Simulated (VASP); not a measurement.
# Al (P-3m1) in VASP: a series of runs, part 2 of 2

VASP 6.6.1. Earlier steps stand in the parts before.

## (3) Relaxation of cell and atoms, PBEsol

Input file INCAR:

```
PREC = Accurate
ENCUT = 600
EDIFF = 1E-6
ISMEAR = 0
SIGMA = 0.1
LREAL = F
LASPH = T
NELM = 100
ALGO = Normal
ISIF = 3
LWAVE = F
LCHARG = F
GGA = PS
IBRION = 2
NSW = 65
EDIFFG = -0.01
```

Input file KPOINTS:

```
regular mesh
0
Gamma
  18 18 2
```

Input file POSCAR:

```
Al
1.0
    2.8507880184      0.0000000000      0.0000000000
   -1.4253940092      2.4688548448      0.0000000000
    0.0000000000      0.0000000000     25.4996831956
Al
11
Direct
    0.0000000000      0.0000000000      0.0000000000
    0.3333333333      0.6666666667      0.0909090909
    0.0000000000      0.0000000000      0.1818181818
    0.3333333333      0.6666666667      0.2727272727
    0.6666666667      0.3333333333      0.3636363636
    0.0000000000      0.0000000000      0.4545454545
    0.6666666667      0.3333333333      0.5454545455
    0.0000000000      0.0000000000      0.6363636364
    0.6666666667      0.3333333333      0.7272727273
    0.0000000000      0.0000000000      0.8181818182
    0.3333333333      0.6666666667      0.9090909091
```

Potentials or basis: VASP PAW PBE potentials, release 64 (Al).

The run is started by

```bash
$ cat potpaw_PBE.64/Al/POTCAR > POTCAR
$ mpirun -np 1 vasp_std > vasp.out
```

OUTCAR:

```text
PREC = Accurate
   ENCUT = 600
   EDIFF = 1E-6
   ISMEAR = 0
   LREAL = F
   LASPH = T
   NELM = 100
   ISIF = 3
   GGA = PS
   IBRION = 2
   NSW = 65
   EDIFFG = -0.01

 ion  position               nearest neighbor table
   1  0.000  0.000  0.000-   2 2.84  11 2.84   2 2.84  11 2.84   2 2.84  11 2.84
   2  0.333  0.667  0.091-   1 2.84   3 2.84   1 2.84   3 2.84   1 2.84   3 2.84
   3  0.000  0.000  0.182-   2 2.84   4 2.84   2 2.84   4 2.84   2 2.84   4 2.84
   4  0.333  0.667  0.273-   5 2.84   3 2.84   5 2.84   3 2.84   3 2.84   5 2.84
   5  0.667  0.333  0.364-   4 2.84   6 2.84   4 2.84   6 2.84   6 2.84   4 2.84
   6  0.000  0.000  0.455-   5 2.84   5 2.84   5 2.84   7 2.84   7 2.84   7 2.84
   7  0.667  0.333  0.545-   8 2.84   8 2.84   8 2.84   6 2.84   6 2.84   6 2.84
   8  0.000  0.000  0.636-   7 2.84   9 2.84   7 2.84   9 2.84   7 2.84   9 2.84
   9  0.667  0.333  0.727-   8 2.84  10 2.84   8 2.84  10 2.84   8 2.84  10 2.84
  10  0.000  0.000  0.818-  11 2.84   9 2.84  11 2.84   9 2.84  11 2.84   9 2.84
  11  0.333  0.667  0.909-   1 2.84  10 2.84   1 2.84  10 2.84   1 2.84  10 2.84

  LATTYP: Found a hexagonal cell.
 ALAT       =     2.8507880184
 C/A-ratio  =     8.9447840495

  Lattice vectors:

 A1 = (   2.8507880184,   0.0000000000,   0.0000000000)
 A2 = (  -1.4253940092,   2.4688548448,   0.0000000000)
 A3 = (   0.0000000000,   0.0000000000,  25.4996831956)

Analysis of symmetry for initial positions (statically):
=====================================================================
 Subroutine PRICEL returns:
 Original cell was already a primitive cell.

 Routine SETGRP: Setting up the symmetry group for a
 hexagonal supercell.

 Subroutine GETGRP returns: Found 12 space group operations
 (whereof  6 operations were pure point group operations)
 out of a pool of 24 trial point group operations.

The static configuration has the point symmetry C_3v.
 The point group associated with its full space group is D_3d.

Analysis of symmetry for dynamics (positions and initial velocities):
=====================================================================
 Subroutine PRICEL returns:
 Original cell was already a primitive cell.

[... 167 lines left out ...]

 number of electron      33.0000000 magnetization

 Free energy of the ion-electron system (eV)
  ---------------------------------------------------
  ext. energy  EPLUGINS =         0.00000000
  ---------------------------------------------------
  free energy    TOTEN  =       -44.75656005 eV

  energy without entropy =      -44.73513221  energy(sigma->0) =      -44.74584613

------------------------ aborting loop because EDIFF is reached ----------------------------------------

  FORCE on cell =-STRESS in cart. coord.  units (eV):
  Direction    XX          YY          ZZ          XY          YZ          ZX
  --------------------------------------------------------------------------------------
  -------------------------------------------------------------------------------------
  Total       -0.5598506     -0.5598506      0.7162233      0.0000000      0.0000000      0.0000000
  in kB       -4.9978984     -4.9978984      6.3938696      0.0000000      0.0000000      0.0000000
  external PRESSURE =      -1.2006424 kB  Pullay stress =       0.0000000 kB
[... 116 lines left out ...]
  FREE ENERGIE OF THE ION-ELECTRON SYSTEM (eV)
  ---------------------------------------------------
  free  energy   TOTEN  =       -44.7651964080 eV

  energy  without entropy=      -44.7442511990  energy(sigma->0) =      -44.75472380

[... ionic steps 4 to 7 ...]

--------------------------------------- Ionic step        8  -------------------------------------------

 number of electron      33.0000000 magnetization

------------------------ aborting loop because EDIFF is reached ----------------------------------------
[... 85 lines left out ...]
--------------------------------------- Ionic step       10  -------------------------------------------

 number of electron      33.0000000 magnetization

 Free energy of the ion-electron system (eV)
  ---------------------------------------------------
  ext. energy  EPLUGINS =         0.00000000
  ---------------------------------------------------
  free energy    TOTEN  =       -44.76768489 eV

  energy without entropy =      -44.74665368  energy(sigma->0) =      -44.75716929

 E-fermi :   8.0465     XC(G=0): -10.3049

 val. band max:        8.0324704550   @ k =   0.2778   0.1111   0.0000
 cond. band min:       8.0523892636   @ k =   0.3333   0.1667   0.5000
 fundamental gap:      0.0199188086
 Fermi energy:         8.0465166870

 k-point     1 :       0.0000    0.0000    0.0000
  band No.  band energies     occupation
      1      -3.1364      2.00000
      2      -2.9253      2.00000
      3      -2.9025      2.00000
      4      -2.2537      2.00000
      5      -2.2442      2.00000
      6      -1.1491      2.00000
[... 589 lines left out ...]
     21       9.3237      0.00000
     22       9.4595      0.00000

 [... further k-points ...]
[... 5 lines left out ...]
  --------------------------------------------------------------------------------------
  -------------------------------------------------------------------------------------
  Total       -0.0180881     -0.0180881      0.0724191      0.0000000     -0.0000000      0.0000000
  in kB       -0.1617560     -0.1617560      0.6476212      0.0000000     -0.0000000      0.0000000
  external PRESSURE =       0.1080364 kB  Pullay stress =       0.0000000 kB
[... 26 lines left out ...]
  FREE ENERGIE OF THE ION-ELECTRON SYSTEM (eV)
  ---------------------------------------------------
  free  energy   TOTEN  =       -44.7676848945 eV

  energy  without entropy=      -44.7466536810  energy(sigma->0) =      -44.75716929

 reached required accuracy - stopping structural energy minimisation
```

CONTCAR:

```text
Al
   1.00000000000000
     2.8321017574844354   -0.0000000000000000    0.0000000000000000
    -1.4160508787422177    2.4526720681441669    0.0000000000000000
     0.0000000000000000   -0.0000000000000000   25.7925400724121658
  Al
    11
Direct
     0.0000000000000000    0.0000000000000000    0.9998756157671979
     0.3333333332999970    0.6666666667000030    0.0910074158622961
     0.0000000000000000    0.0000000000000000    0.1822764773443135
     0.3333333332999970    0.6666666667000030    0.2730794490203267
     0.6666666667000030    0.3333333332999970    0.3632841872796773
     0.0000000000000000    0.0000000000000000    0.4540871589556833
     0.6666666667000030    0.3333333332999970    0.5453562205377025
     0.0000000000000000    0.0000000000000000    0.6364880206328009
     0.6666666667000030    0.3333333332999970    0.7275969907936018
     0.0000000000000000    1.0000000000000000    0.8181818182000029
     0.3333333332999970    0.6666666667000030    0.9087666456063969

  0.00000000E+00  0.00000000E+00  0.00000000E+00
  0.00000000E+00  0.00000000E+00  0.00000000E+00
  0.00000000E+00  0.00000000E+00  0.00000000E+00
  0.00000000E+00  0.00000000E+00  0.00000000E+00
  0.00000000E+00  0.00000000E+00  0.00000000E+00
  0.00000000E+00  0.00000000E+00  0.00000000E+00
  0.00000000E+00  0.00000000E+00  0.00000000E+00
  0.00000000E+00  0.00000000E+00  0.00000000E+00
  0.00000000E+00  0.00000000E+00  0.00000000E+00
  0.00000000E+00  0.00000000E+00  0.00000000E+00
  0.00000000E+00  0.00000000E+00  0.00000000E+00
```

It took 31 min on 1 thread of Intel Xeon Platinum 8259CL at 2.50GHz (Skylake/Cascade Lake), shared host; peak memory 0.51 GiB.

What came out:

```yaml
Free_energy: -44.7677 eV
Relaxed_volume: 16.29 Å³/atom
Relaxed_cell: a = 2.832 Å, b = 2.832 Å, c = 25.793 Å, α = 90.00°, β = 90.00°, γ = 120.00°
Space_group_after_relaxing_to_0.05_Å: P-3m1 (No. 164)
Energy_gained_by_relaxing: 1.0 meV/atom
Ionic_steps: 10
Pressure_after_relaxing: 0.0 GPa
Largest_force_after_relaxing: 0.009 eV/Å
```

Forces in eV/Å, atoms in the order of the input:
```
Al   0.000  0.000  0.002
Al   0.000  0.000  0.003
Al   0.000  0.000  0.009
Al   0.000  0.000  0.006
Al   0.000  0.000 -0.006
Al   0.000  0.000 -0.009
Al   0.000  0.000 -0.003
Al   0.000  0.000 -0.002
Al   0.000  0.000  0.005
Al   0.000  0.000  0.000
Al   0.000  0.000 -0.005
```

The path:
```csv
step,energy change (eV),largest force (eV/Å),pressure (GPa),volume (Å³)
1,0.0000,0.0427,-0.12,179.47
2,-0.0048,0.0313,0.01,179.15
3,-0.0086,0.0245,0.47,178.17
4,-0.0098,0.0248,0.27,178.58
5,-0.0099,0.0236,0.32,178.48
6,-0.0105,0.0193,-0.14,179.52
7,-0.0108,0.0207,0.02,179.15
8,-0.0110,0.0177,-0.01,179.22
9,-0.0110,0.0138,-0.05,179.30
10,-0.0111,0.0088,0.01,179.16
```

Final structure:
```yaml
crystal:
  lattice:
    - [2.83210, 0.00000, 0.00000]
    - [-1.41605, 2.45267, 0.00000]
    - [0.00000, 0.00000, 25.79254]
  atoms:
    - { symbol: Al, position: [0.00000, 0.00000, 0.99988] }
    - { symbol: Al, position: [0.33333, 0.66667, 0.09101] }
    - { symbol: Al, position: [0.00000, 0.00000, 0.18228] }
    - { symbol: Al, position: [0.33333, 0.66667, 0.27308] }
    - { symbol: Al, position: [0.66667, 0.33333, 0.36328] }
    - { symbol: Al, position: [0.00000, 0.00000, 0.45409] }
    - { symbol: Al, position: [0.66667, 0.33333, 0.54536] }
    - { symbol: Al, position: [0.00000, 0.00000, 0.63649] }
    - { symbol: Al, position: [0.66667, 0.33333, 0.72760] }
    - { symbol: Al, position: [0.00000, 0.00000, 0.81818] }
    - { symbol: Al, position: [0.33333, 0.66667, 0.90877] }
```

Levels at points of the mesh, in eV from the Fermi level:
```
           k point  band 13  band 14  band 15  band 16  band 17  band 18  band 19  band 20
(0.00, 0.00, 0.00)    -3.38    -0.66    -0.66     2.42     2.42     5.82     5.82     9.39
(0.50, 0.00, 0.00)    -3.11    -2.84    -1.86    -1.76    -1.71    -1.53    -0.13    -0.07
(0.00, 0.00, 0.50)    -2.08    -2.06     0.83     0.84     4.08     4.08     7.61     7.61
(0.50, 0.00, 0.50)    -2.65    -2.49    -2.40    -2.37    -0.95    -0.88    -0.81    -0.77
```

Caveat: the bands computed are all filled at some k points, so no gap is given; the PAW data sets were made with another functional, which shifts forces and pressure a little.

Checking the settings:

The output of one of the VASP runs behind these results (Al, PBEsol, 18×18×2 mesh) holds a warning:

```
Your highest band is occupied at some k-points! Unless you are
performing a calculation for an insulator or semiconductor, without
unoccupied bands, you have included TOO FEW BANDS!! Please increase
the parameter NBANDS in file INCAR to ensure that the highest band
is unoccupied at all k-points. It is always recommended to include
a few unoccupied bands to accelerate the convergence of
molecular-dynamics runs (even for insulators or semiconductors),
since the presence of unoccupied bands improves wavefunction
prediction and helps to suppress 'band-crossings'.
```

With 22 bands the highest one wasn't always empty. A run without an empty band can't tell whether further states should be occupied, and if they should, its results are off.

The run was repeated with this line in the INCAR, and nothing else changed:

```
NBANDS = 31
```

The warning no longer appears.

|  | first run | second run |
| --- | --- | --- |
| energy per atom, σ → 0 (eV) | -4.0688 | -4.0691 |
| relaxed volume per atom (Å³) | 16.29 | 16.29 |
| relaxed length of the first cell vector (Å) | 2.832 | 2.833 |
| relaxed length of the third cell vector (Å) | 25.793 | 25.789 |

Here the values hardly move, which could only be known by checking.

Both runs used VASP 6.6.1, the later one in a build with local bug fixes. The second took 34 min on one core of an Intel Xeon Platinum 8259CL, on a shared host.
